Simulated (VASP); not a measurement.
# AgBr (Bromargyrite): a GW gap and what it depends on, part 3 of 3

How far does the GW correction to the gap of AgBr (Bromargyrite) depend on the settings? The starting structure is a measured crystal structure from the Crystallography Open Database. Cell and atoms stay as given.

VASP 6.6.1.

Results so far: G0W0 (response cutoff 100 eV, 4×4×4 mesh) 1.76 eV; G0W0 (response cutoff 160 eV, 4×4×4 mesh) 1.84 eV; G0W0 (response cutoff 240 eV, 4×4×4 mesh) 1.89 eV; GW0 with iterated eigenvalues (response cutoff 160 eV, 4×4×4 mesh) 2.16 eV; G0W0 (response cutoff 100 eV, 5×5×5 mesh) 1.88 eV.

**7. G0W0 (response cutoff 100 eV, 4×4×4 mesh, 7 empty bands)**

Level of this step: G0W0 on LDA; plane waves and PAW (Ag_GW, Br_GW) (VASP).

It reads the orbitals and their derivatives (WAVECAR and WAVEDER) of a run with the empty bands, which follows a ground-state run; neither is shown.

The input, INCAR:

```
SYSTEM = AgBr
PREC = Accurate
ENCUT = 300
ISMEAR = 0
SIGMA = 0.01
LREAL = .FALSE.
GGA = CA
NBANDS = 16
LASPH = .TRUE.
ALGO = EVGW0
NELMGW = 1
ENCUTGW = 100
NOMEGA = 40
PRECFOCK = Fast
NBANDSGW = 16
LWAVE = .FALSE.
LCHARG = .FALSE.
```

The input, POSCAR:

```
AgBr
1.0
    0.0000000000      2.8872500000      2.8872500000
    2.8872500000      0.0000000000      2.8872500000
    2.8872500000      2.8872500000      0.0000000000
Ag Br
1 1
Direct
    0.0000000000      0.0000000000      0.0000000000
    0.5000000000      0.5000000000      0.5000000000
```

The input, KPOINTS:

```
Automatic mesh
0
Gamma
4 4 4
0 0 0
```

PAW data sets: Ag_GW and Br_GW (LDA family, release 64).

Started as:

```console
$ mpirun -np 4 vasp_std
```

The program printed:

```text
[banner, memory and clock lines left out]
running    4 mpi-ranks, on    1 nodes
[...]
[... a notice as in an earlier step ...]

 LDA part: xc-table for (Slater(with rela. corr.)+CA(PZ))
 , standard interpolation
 found WAVECAR, reading the header
 POSCAR, INCAR and KPOINTS ok, starting setup
[...]
reading WAVECAR
 the WAVECAR file was read successfully
 initial charge from wavefunction
 available memory per node:     64.80 GB, setting MAXMEM to     66350

 The Fermi energy was updated, please check that it is located mid-gap
 values below the HOMO (VB) or above the LUMO (CB) will cause erroneous energies
 E-fermi :   3.5167

 calculate exact exchange contribution
 the WAVEDER file was read successfully
 [... a notice as in an earlier step ...]

energies w=
    0.000    0.000    0.371    0.000    0.739    0.000    1.103    0.000
    1.462    0.000    1.813    0.000    2.156    0.000    2.492    0.000
    2.820    0.000    3.141    0.000    3.457    0.000    3.769    0.000
[...]
total number of BLAS operations          6.04 Gflops
NQ=   4    0.2500    0.2500    0.0000,
|.........|.........|.........|.........|.........|.........|.........|.........
 performed         90000 updates of chi_q(r,r)
 total number of BLAS operations          8.24 Gflops
NQ=   5    0.5000    0.2500    0.0000,
|.........|.........|.........|.........|.........|.........|.........|.........
 performed        128000 updates of chi_q(r,r)
 total number of BLAS operations         11.86 Gflops
NQ=   6   -0.2500    0.2500    0.0000,
|.........|.........|.........|.........|.........|.........|.........|.........
 performed        161000 updates of chi_q(r,r)
 total number of BLAS operations         14.95 Gflops
NQ=   7    0.5000    0.5000    0.0000,
|.........|.........|.........|.........|.........|.........|.........|.........
 performed        180000 updates of chi_q(r,r)
 total number of BLAS operations         17.03 Gflops
NQ=   8   -0.2500    0.5000    0.2500,
|.........|.........|.........|.........|.........|.........|.........|.........
 performed        207000 updates of chi_q(r,r)
 total number of BLAS operations         19.59 Gflops
 resolving degeneracies of screened two electron integrals

 calculate QP shifts <psi_nk| G(iteration)W_0 |psi_nk>: iteration 1
 entering main loop
```

It took 6 s on 4 MPI ranks of Intel Xeon 6975P-C (Granite Rapids), shared host; peak memory 0.49 GiB.

Parts of OUTCAR (step 7):

```text
 QP shifts <psi_nk| G(iteration)W_0 |psi_nk>: iteration 1
 for sc-GW calculations column KS-energies equals QP-energies in previous step
 and V_xc(KS)=  KS-energies - (<T + V_ion + V_H > + <T+V_H+V_ion>^1  + <V_x>^1)
 k-point   1 :       0.0000    0.0000    0.0000
  band No.  KS-energies  QP-energies   sigma(KS)   V_xc(KS)     V^pw_x(r,r')   Z            occupation Imag(sigma)
    ...
      6       0.5292      -0.1119     -15.4270     -14.4687     -21.0457       0.6690       2.0000       0.3015
      7       1.4588       1.7435     -12.8082     -13.2023     -16.4878       0.7223       2.0000       0.1710
      8       1.4588       1.7435     -12.8082     -13.2023     -16.4878       0.7223       2.0000       0.1710
      9       1.4588       1.7435     -12.8082     -13.2023     -16.4878       0.7223       2.0000       0.1710
     10       3.7072       5.4431      -8.0643     -10.2740      -5.7063       0.7856       0.0000      -0.0998
     11      13.1459      15.1238      -7.5414     -10.0599      -4.8541       0.7854       0.0000      -0.2290
     12      13.1459      15.1238      -7.5414     -10.0599      -4.8541       0.7854       0.0000      -0.2290
     13      13.1459      15.1238      -7.5414     -10.0599      -4.8541       0.7854       0.0000      -0.2290
    ...

[... 1 part as in an earlier step ...]

[... 2 further parts left out ...]
[key lines of the parts left out:]
E-fermi :   3.5167
```

G0W0 (response cutoff 100 eV, 4×4×4 mesh, 7 empty bands): the quasiparticle gap on this mesh is 2.195 eV, +1.814 eV from the LDA gap on the same points, with 16 bands.

**8. All runs side by side**

| run | LDA gap on the mesh (eV) | GW gap (eV) | correction (eV) | bands |
| --- | --- | --- | --- | --- |
| G0W0 (response cutoff 100 eV, 4×4×4 mesh) | 0.381 | 1.761 | 1.38 | 112 |
| G0W0 (response cutoff 160 eV, 4×4×4 mesh) | 0.381 | 1.837 | 1.456 | 224 |
| G0W0 (response cutoff 240 eV, 4×4×4 mesh) | 0.381 | 1.893 | 1.512 | 408 |
| GW0 with iterated eigenvalues (response cutoff 160 eV, 4×4×4 mesh) | 0.381 | 2.16 | 1.779 | 224 |
| G0W0 (response cutoff 100 eV, 5×5×5 mesh) | 0.527 | 1.88 | 1.354 | 112 |
| G0W0 (response cutoff 100 eV, 4×4×4 mesh, 7 empty bands) | 0.381 | 2.195 | 1.814 | 16 |

**9. What came out**

| Item | Value |
| --- | --- |
| gap, G0W0 (response cutoff 100 eV, 4×4×4 mesh) | 1.761 eV |
| gap, G0W0 (response cutoff 160 eV, 4×4×4 mesh) | 1.837 eV |
| gap, G0W0 (response cutoff 240 eV, 4×4×4 mesh) | 1.893 eV |
| gap, GW0 with iterated eigenvalues (response cutoff 160 eV, 4×4×4 mesh) | 2.160 eV |
| gap, G0W0 (response cutoff 100 eV, 5×5×5 mesh) | 1.880 eV |
| gap, G0W0 (response cutoff 100 eV, 4×4×4 mesh, 7 empty bands) | 2.195 eV |

**Reading.** The correction to the LDA gap of AgBr (Bromargyrite) is +1.380 eV at a response cutoff of 100 eV, +1.456 eV at a response cutoff of 160 eV, +1.512 eV at a response cutoff of 240 eV. The number of bands rises with the cutoff. On a 5×5×5 mesh in place of 4×4×4 the correction is +1.354 eV against +1.380 eV. The LDA gap lies between other k-points on the two meshes (0.4000 0.0000 0.0000 to 0.0000 0.0000 0.0000 against 0.5000 0.0000 0.0000 to 0.0000 0.0000 0.0000), so the two corrections belong to different transitions. Iterating the eigenvalues in G raises the gap by +0.324 eV. With 7 empty bands alone, a slip made on purpose, the correction is +1.814 eV against +1.380 eV. Errors of the two band edges can cancel in a gap, so a value close to the better runs would prove nothing. VASP warns in its log that the frequency grid doesn't suit these quasiparticle energies and asks for more k-points, so these gaps are no firm results. From a response cutoff of 160 to 240 eV the correction still moves by +0.057 eV, so cutoff and bands aren't shown to be converged. The LDA gap along the bands, from another run on this structure, is 0.408 eV. On the 4×4×4 mesh it is 0.381 eV, lower, since the two runs differ in mesh, cutoff and data sets. On the 5×5×5 mesh it is 0.527 eV, so this mesh misses the band edges. Further runs on this material are not shown.

**Rerun on a finer frequency grid**

The main run discussed here is from an earlier part, so its input isn't shown above.

The log of the run of G0W0 on LDA for AgBr with 408 bands and a gap of 1.893 eV holds a warning that should have been acted on:

```text
 -----------------------------------------------------------------------------
|                                                                             |
|           W    W    AA    RRRRR   N    N  II  N    N   GGGG   !!!           |
|           W    W   A  A   R    R  NN   N  II  NN   N  G    G  !!!           |
|           W    W  A    A  R    R  N N  N  II  N N  N  G       !!!           |
|           W WW W  AAAAAA  RRRRR   N  N N  II  N  N N  G  GGG   !            |
|           WW  WW  A    A  R   R   N   NN  II  N   NN  G    G                |
|           W    W  A    A  R    R  N    N  II  N    N   GGGG   !!!           |
|                                                                             |
|     Automatic setting of frequency mesh for GW failed. Frequency mesh       |
|     properly not suitable for determining QP energies. Consider             |
|     increasing number of kpoints.                                           |
|                                                                             |
 -----------------------------------------------------------------------------
```

NOMEGA = 40 has to cover frequencies up to 268 eV, and near 10 eV its points are 0.74 eV apart. Its first step, 0.33 eV, is too large beside a starting gap of 0.38 eV. The warning suggests more k points, but the grid itself can be refined on the same mesh. Unless CSHIFT is set, fewer frequencies also mean a wider broadening of the response, and a wide broadening shifts the quasiparticle levels.

The cure is more frequencies, with the end of the grid's dense part (OMEGAMAX) set by hand. CSHIFT is fixed as well, or the broadening would change with every grid. After a fresh ground state and empty bands, the GW step runs with these changes:

```diff
-NOMEGA = 40
+NOMEGA = 384
+MAXMEM = 1400
+OMEGAMAX = 30
+CSHIFT = 0.2
```

MAXMEM only caps each rank's memory. Started by `mpirun -np 12 vasp_std`, it gives these band edges in OUTCAR:

```text
 k-point   3 :       0.5000    0.0000    0.0000
  band No.  KS-energies  QP-energies   sigma(KS)   V_xc(KS)     V^pw_x(r,r')   Z            occupation Imag(sigma)
    ...
      9       3.3262       2.2259     -16.2005     -14.7366     -18.8047       0.7517       2.0000       0.0251
    ...
 k-point   1 :       0.0000    0.0000    0.0000
  band No.  KS-energies  QP-energies   sigma(KS)   V_xc(KS)     V^pw_x(r,r')   Z            occupation Imag(sigma)
    ...
     10       3.7072       4.0938      -9.7849     -10.2740      -5.7063       0.7905       0.0000      -0.0479
```

The series that tests it:

| run | NOMEGA | OMEGAMAX (eV) | CSHIFT (eV) | spacing near 10 eV (eV) | grid warning | gap (eV) | wall time |
| --- | --- | --- | --- | --- | --- | --- | --- |
| first run | 40 | default | default | 0.74 | yes | 1.893 | 95 s |
| the same again | 40 | default | default | 0.74 | yes | 1.893 | 1.8 min |
| test | 192 | 30 | 0.4 | 0.13 | no | 1.893 | 2.7 min |
| test | 192 | 30 | 0.2 | 0.13 | no | 1.878 | 2.6 min |
| rerun | 384 | 30 | 0.2 | 0.15 | no | 1.868 | 3.7 min |

Doubling the grid from 192 to 384 points moves the gap by 11 meV, and the warning is gone. By the logs the larger grid is no finer near 10 eV, so it doesn't test the spacing there. Halving the broadening from 0.4 to 0.2 eV moves it by 15 meV. Apart from that spacing, the frequency integration is now good to about 0.03 eV. Differences are taken before rounding. The first run was on 4 MPI ranks of Intel Xeon 6975P-C (Granite Rapids), shared host. The new runs used another build of VASP 6.6.1, on 12 MPI ranks of AMD EPYC (Zen 3) in a virtual machine, shared host.

Each of these GW runs was repeated in this way:

| run | first gap (eV) | rerun (eV) | change (eV) | direct gap (eV) | NOMEGA | last doubling (eV) | wall time, on various hosts |
| --- | --- | --- | --- | --- | --- | --- | --- |
| G0W0 on LDA, 16 bands, ENCUTGW 100 eV, 4×4×4 mesh (step 7) | 2.195 | 2.158 | -0.037 | 3.700 → 3.684 | 40 → 384 | -0.001 | 6 s (4 ranks) → 22 s (4 ranks) |
| G0W0 on LDA, 112 bands, ENCUTGW 100 eV, 4×4×4 mesh | 1.761 | 1.736 | -0.025 | 3.420 → 3.382 | 40 → 384 | -0.004 | 17 s (4 ranks) → 44 s (4 ranks) |
| G0W0 on LDA, 224 bands, ENCUTGW 160 eV, 4×4×4 mesh | 1.837 | 1.824 | -0.013 | 3.489 → 3.441 | 40 → 384 | -0.002 | 35 s (4 ranks) → 4.5 min (8 ranks) |
| evGW0 on LDA, 224 bands, ENCUTGW 160 eV, 4×4×4 mesh | 2.160 | 2.141 | -0.019 | 3.795 → 3.740 | 40 → 384 | -0.005 | 2.1 min (4 ranks) → 7 min (8 ranks) |
| G0W0 on LDA, 408 bands, ENCUTGW 240 eV, 4×4×4 mesh | 1.893 | 1.868 | -0.026 | 3.500 → 3.492 | 40 → 384 | -0.011 | 95 s (4 ranks) → 3.7 min (12 ranks) |
| G0W0 on LDA, 112 bands, ENCUTGW 100 eV, 5×5×5 mesh | 1.880 | 1.885 | +0.005 | 3.407 → 3.398 | 40 → 384 | -0.004 | 39 s (4 ranks) → 1.8 min (8 ranks) |

The gaps move by -0.04 to 0.00 eV, and the reruns' values replace the first ones. The error isn't the same in every run: differences between these gaps change by up to 0.04 eV, so comparisons between the runs should be read from the reruns too. Any other number above that rests on the quasiparticle levels is still that of the coarse grid. Convergence in the bands, the response cutoff and the k mesh is a separate matter, which this test doesn't settle.

[Lines on the potential files, build, host, timing and source positions are cut from VASP's logs without a mark.]

[Logs are printed without paths, hosts, clocks, repeated set-up lines and the standing remarks that a program may print on its own settings, such as how far it seeks lower states.]

[Hosts, paths, dates, database ids (printed as entryN), source tags and the programs' standing remarks are cut or masked in the printed files.]
